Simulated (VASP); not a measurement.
# AlN (P6_3mc) in VASP: notebook

Aim: see how the results for AlN move with the level of theory and the settings. Levels: PBE, r2SCAN, PBEsol, LDA. Tasks: band structure.

Everything below comes from runs of VASP 6.6.1. Logs are shortened: lines on timing, memory, paths and dates and some standing lists are left out, and cuts for length are marked.

**What was measured.**

From “Structural and optical properties of self-assembled AlN nanowires grown on SiO2/Si substrates by molecular beam epitaxy”, 2024, arxiv:2402.00216, for a bulk crystal of AlN at 0 K: band gap 6.0343 eV (an exciton energy, a little under the gap).

The results are compared with them further down.

## Step 1: The crystal as given

It takes space group P6_3mc (No. 186, hexagonal). Conventional cell: a = 3.128 Å, b = 3.128 Å, c = 5.016 Å, α = 90.00°, β = 90.00°, γ = 120.00°. Al (site symmetry 3m) is surrounded by 4 N at 1.90 to 1.91 Å. N (site symmetry 3m) is surrounded by 4 Al at 1.90 to 1.91 Å.

The cell is a database's computed one.

## Step 2: Band structure, PBE

Contents of INCAR:

```
PREC = Accurate
ENCUT = 520
EDIFF = 1E-7
ISMEAR = 0
SIGMA = 0.02
LREAL = F
LASPH = T
NELM = 80
ALGO = Normal
ISIF = 2
LWAVE = F
LCHARG = F
GGA = PE
NBANDS = 16
```

Contents of KPOINTS:

```
regular mesh
0
Gamma
  9 9 5
```

Contents of POSCAR:

```
AlN                                     
1.0
    3.1275563442      0.0000000000     -0.0000000000
   -1.5637781721      2.7085432456      0.0000000000
    0.0000000000      0.0000000000      5.0155322207
  Al              N             
     2     2
Direct
     0.6666666699999979    0.3333333300000021    0.4991922562445262
     0.3333333300000021    0.6666666699999979    0.9991922562445262
     0.6666666699999979    0.3333333300000021    0.8808077437554692
     0.3333333300000021    0.6666666699999979    0.3808077437554693
```

Contents of KPOINTS_OPT:

```
path GMKGALHA,LM,KH
10
line-mode
reciprocal
 0.0000000000  0.0000000000  0.0000000000  G
 0.5000000000  0.0000000000  0.0000000000  M

 0.5000000000  0.0000000000  0.0000000000  M
 0.3333333333  0.3333333333  0.0000000000  K

 0.3333333333  0.3333333333  0.0000000000  K
 0.0000000000  0.0000000000  0.0000000000  G

 0.0000000000  0.0000000000  0.0000000000  G
 0.0000000000  0.0000000000  0.5000000000  A

 0.0000000000  0.0000000000  0.5000000000  A
 0.5000000000  0.0000000000  0.5000000000  L

 0.5000000000  0.0000000000  0.5000000000  L
 0.3333333333  0.3333333333  0.5000000000  H

 0.3333333333  0.3333333333  0.5000000000  H
 0.0000000000  0.0000000000  0.5000000000  A

 0.5000000000  0.0000000000  0.5000000000  L
 0.5000000000  0.0000000000  0.0000000000  M

 0.3333333333  0.3333333333  0.0000000000  K
 0.3333333333  0.3333333333  0.5000000000  H
```

Potentials or basis: VASP PAW PBE potentials, release 64 (Al, N).

Run with:

```console
$ cat potpaw_PBE.64/Al/POTCAR potpaw_PBE.64/N/POTCAR > POTCAR
$ mpirun -np 1 vasp_std > vasp.out
```

OUTCAR:

```text
PREC = Accurate
   ENCUT = 520
   EDIFF = 1E-7
   ISMEAR = 0
   LREAL = F
   LASPH = T
   NELM = 80
   ISIF = 2
   GGA = PE

 ion  position               nearest neighbor table
   1  0.667  0.333  0.499-   4 1.90   4 1.90   4 1.90   3 1.91   2 3.09   2 3.09   2 3.09   2 3.09
                             2 3.09   2 3.09
   2  0.333  0.667  0.999-   3 1.90   3 1.90   3 1.90   4 1.91   1 3.09   1 3.09   1 3.09   1 3.09
                             1 3.09   1 3.09
   3  0.667  0.333  0.881-   2 1.90   2 1.90   2 1.90   1 1.91
   4  0.333  0.667  0.381-   1 1.90   1 1.90   1 1.90   2 1.91

  LATTYP: Found a hexagonal cell.
 ALAT       =     3.1275563442
 C/A-ratio  =     1.6036584697

  Lattice vectors:

 A1 = (   3.1275563442,   0.0000000000,   0.0000000000)
 A2 = (  -1.5637781721,   2.7085432456,   0.0000000000)
 A3 = (   0.0000000000,   0.0000000000,   5.0155322207)

Analysis of symmetry for initial positions (statically):
=====================================================================
 Subroutine PRICEL returns:
 Original cell was already a primitive cell.

 Routine SETGRP: Setting up the symmetry group for a
 hexagonal supercell.

 Subroutine GETGRP returns: Found 12 space group operations
 (whereof  6 operations were pure point group operations)
 out of a pool of 24 trial point group operations.

The static configuration has the point symmetry C_3v.
 The point group associated with its full space group is C_6v.

Analysis of symmetry for dynamics (positions and initial velocities):
=====================================================================
 Subroutine PRICEL returns:
 Original cell was already a primitive cell.

 Routine SETGRP: Setting up the symmetry group for a
 hexagonal supercell.

 Subroutine GETGRP returns: Found 12 space group operations
 (whereof  6 operations were pure point group operations)
 out of a pool of 24 trial point group operations.

The dynamic configuration has the point symmetry C_3v.
 The point group associated with its full space group is C_6v.

 Subroutine INISYM returns: Found 12 space group operations
 (whereof  6 operations are pure point group operations),
 and found     1 'primitive' translations

----------------------------------------------------------------------------------------

                                     Primitive cell

  volume of cell :      42.4872

  direct lattice vectors                    reciprocal lattice vectors
[... 94 lines left out ...]
   NSW    =      0    number of steps for IOM
   IBRION =     -1    ionic relax: 0-MD 1-quasi-New 2-CG
   NFREE  =      0    steps in history (QN), initial steepest desc. (CG)
   ISIF   =      2    stress and relaxation
   ISYM   =      2    0-nonsym 1-usesym 2-fastsym
   POTIM  = 0.5000    time-step for ionic-motion
   TEBEG  =    0.0;   TEEND  =   0.0 temperature during run
   PSTRESS=    0.0 pullay stress
   NELECT =      16.0000    total number of electrons
   NUPDOWN=      -1.0000    fix difference up-down
   EMIN   =  10.00;   EMAX   =-10.00  energy-range for DOS
   EFERMI =   0.00;   METHOD = LEGACY
   ISMEAR =     0;   SIGMA  =   0.02  broadening in eV -4-tet -1-fermi 0-gaus
   EFERMI_NEDOS =   21; number of points for ismear=-14 and -15
   IALGO  =     38    algorithm
   IMIX   =      4    mixing-type and parameters
     AMIX     =   0.40;   BMIX     =  1.00
     AMIX_MAG =   1.60;   BMIX_MAG =  1.00
  volume/ion in A,a.u.               =      10.62        71.68
  Fermi-wavevector in a.u.,A,eV,Ry     =   1.182212  2.234058 19.015858  1.397626
  Thomas-Fermi vector in A             =   2.318471
   LORBIT       =      0    0 simple, 1 ext, 2 COOP (PROOUT), +10 PAW based schemes
   GGA     = PE    functional components
   LHFCALC =     F    Hartree Fock is set to
   AEXX    =    0.0000 exact exchange contribution
   IVDW    =     0    specifies the selected vdW correction
   LEPSILON=     F    determine dielectric tensor
   LRPA    =     F    only Hartree local field effects (RPA)
 non-spin polarized calculation
 Gauss-broadening in eV      SIGMA  =   0.02
  energy-cutoff  :      520.00
  volume of cell :       42.49
 maximum number of plane-waves:      1158
 NGX is ok and might be reduce to    24
   NGX = 11   NGY = 11   NGZ = 19

 number of electron      15.9999998 magnetization

 Free energy of the ion-electron system (eV)
  ---------------------------------------------------
  ext. energy  EPLUGINS =         0.00000000
  ---------------------------------------------------
  free energy    TOTEN  =       -29.78045556 eV

  energy without entropy =      -29.78045556  energy(sigma->0) =      -29.78045556

 E-fermi :   6.0704     XC(G=0): -10.8365

 val. band max:        5.9853285749   @ k =   0.0000   0.0000   0.0000
 cond. band min:      10.0472499566   @ k =   0.0000   0.0000   0.0000
 fundamental gap:      4.0619213817
 Fermi energy:         6.0704355547

 k-point     1 :       0.0000    0.0000    0.0000
  band No.  band energies     occupation
      1      -9.0953      2.00000
      2      -7.0074      2.00000
      3       0.0694      2.00000
      4       5.1398      2.00000
      5       5.1398      2.00000
      6       5.7819      2.00000
[... 433 lines left out ...]
      3       1.4113      2.00000
      4       1.7421      2.00000
      5       1.7421      2.00000
      6       3.2439      2.00000
[... 8 lines left out ...]
     15      18.9553      0.00000
     16      20.9880      0.00000

 [... further k-points ...]

------------------------ aborting loop because EDIFF is reached ----------------------------------------

  FORCE on cell =-STRESS in cart. coord.  units (eV):
  Direction    XX          YY          ZZ          XY          YZ          ZX
  --------------------------------------------------------------------------------------
  -------------------------------------------------------------------------------------
  Total        0.0579798      0.0579798      0.0173377      0.0000000      0.0000000      0.0000000
  in kB        2.1863998      2.1863998      0.6537993      0.0000000      0.0000000      0.0000000
  external PRESSURE =       1.6755330 kB  Pullay stress =       0.0000000 kB

 VOLUME and BASIS-vectors are now :
 -----------------------------------------------------------------------------
  energy-cutoff  :      520.00
  volume of cell :       42.49
      direct lattice vectors                 reciprocal lattice vectors
     3.127556344  0.000000000  0.000000000     0.319738444  0.184601077  0.000000000
    -1.563778172  2.708543246  0.000000000     0.000000000  0.369202154  0.000000000
     0.000000000  0.000000000  5.015532221     0.000000000  0.000000000  0.199380635

 POSITION                                       TOTAL-FORCE (eV/Angst)
 -----------------------------------------------------------------------------------
      1.56378      0.90285      2.50371        -0.000000      0.000000      0.008362
     -0.00000      1.80570      5.01148        -0.000000     -0.000000      0.008362
      1.56378      0.90285      4.41772        -0.000000     -0.000000     -0.008362
     -0.00000      1.80570      1.90995         0.000000      0.000000     -0.008362
 -----------------------------------------------------------------------------------
    total drift:                               -0.000009      0.000005      0.000583

  FREE ENERGIE OF THE ION-ELECTRON SYSTEM (eV)
  ---------------------------------------------------
  free  energy   TOTEN  =       -29.7804555590 eV

  energy  without entropy=      -29.7804555590  energy(sigma->0) =      -29.78045556
```

stdout:

```text
POSCAR found type information on POSCAR AlN
 POSCAR found :  2 types and       4 ions
 scaLAPACK will be used
 LDA part: xc-table for (Slater+PW92), standard interpolation
 POSCAR, INCAR and KPOINTS ok, starting setup
 FFT: planning ... GRIDC
 FFT: planning ... GRID_SOFT
 FFT: planning ... GRID
 WAVECAR not read
 entering main loop
 Start KPOINTS_OPT (optional k-point list driver)
k-point batch [1-36\90]
k-point batch [37-72\90]
k-point batch [73-90\90]
```

Run time: 32 s. Hardware: 1 thread of AMD EPYC 9R45 (Zen 5), shared host; peak memory 0.14 GiB.

What came out:

```
Free energy             : -29.7805 eV
Pressure                : 0.2 GPa
Largest force           : 0.008 eV/Å
Band gap on the k mesh  : 4.06 eV, direct
Band gap along the path : 4.06 eV, direct
```

Forces on the atoms (eV/Å):
```
Al   0.000  0.000  0.008
Al   0.000  0.000  0.008
N    0.000  0.000 -0.008
N    0.000  0.000 -0.008
```

Stress tensor (GPa, compression positive):
```
0.22 0.00 0.00
0.00 0.22 0.00
0.00 0.00 0.07
```

Levels at the corners of the path, in eV from the valence-band top:
| point | band 6 | band 7 | band 8 | band 9 | band 10 | band 11 |
| --- | --- | --- | --- | --- | --- | --- |
| Γ | -0.20 | -0.20 | 0.00 | 4.06 | 6.53 | 10.47 |
| M | -2.06 | -1.75 | -0.68 | 5.76 | 5.77 | 8.04 |
| M | -2.06 | -1.75 | -0.68 | 5.76 | 5.77 | 8.04 |
| K | -2.42 | -2.35 | -2.35 | 5.05 | 8.29 | 9.56 |
| K | -2.42 | -2.35 | -2.35 | 5.05 | 8.29 | 9.56 |
| Γ | -0.20 | -0.20 | 0.00 | 4.06 | 6.53 | 10.47 |
| Γ | -0.20 | -0.20 | 0.00 | 4.06 | 6.53 | 10.47 |
| A | -0.53 | -0.53 | -0.53 | 6.33 | 6.33 | 10.18 |
| A | -0.53 | -0.53 | -0.53 | 6.33 | 6.33 | 10.18 |
| L | -1.44 | -1.35 | -1.35 | 5.25 | 5.25 | 9.15 |
| L | -1.44 | -1.35 | -1.35 | 5.25 | 5.25 | 9.15 |
| H | -3.80 | -0.79 | -0.79 | 7.36 | 7.36 | 7.72 |
| H | -3.80 | -0.79 | -0.79 | 7.36 | 7.36 | 7.72 |
| A | -0.53 | -0.53 | -0.53 | 6.33 | 6.33 | 10.18 |
| L | -1.44 | -1.35 | -1.35 | 5.25 | 5.25 | 9.15 |
| M | -2.06 | -1.75 | -0.68 | 5.76 | 5.77 | 8.04 |
| K | -2.42 | -2.35 | -2.35 | 5.05 | 8.29 | 9.56 |
| H | -3.80 | -0.79 | -0.79 | 7.36 | 7.36 | 7.72 |

(Part 1 of 2 ends here.)
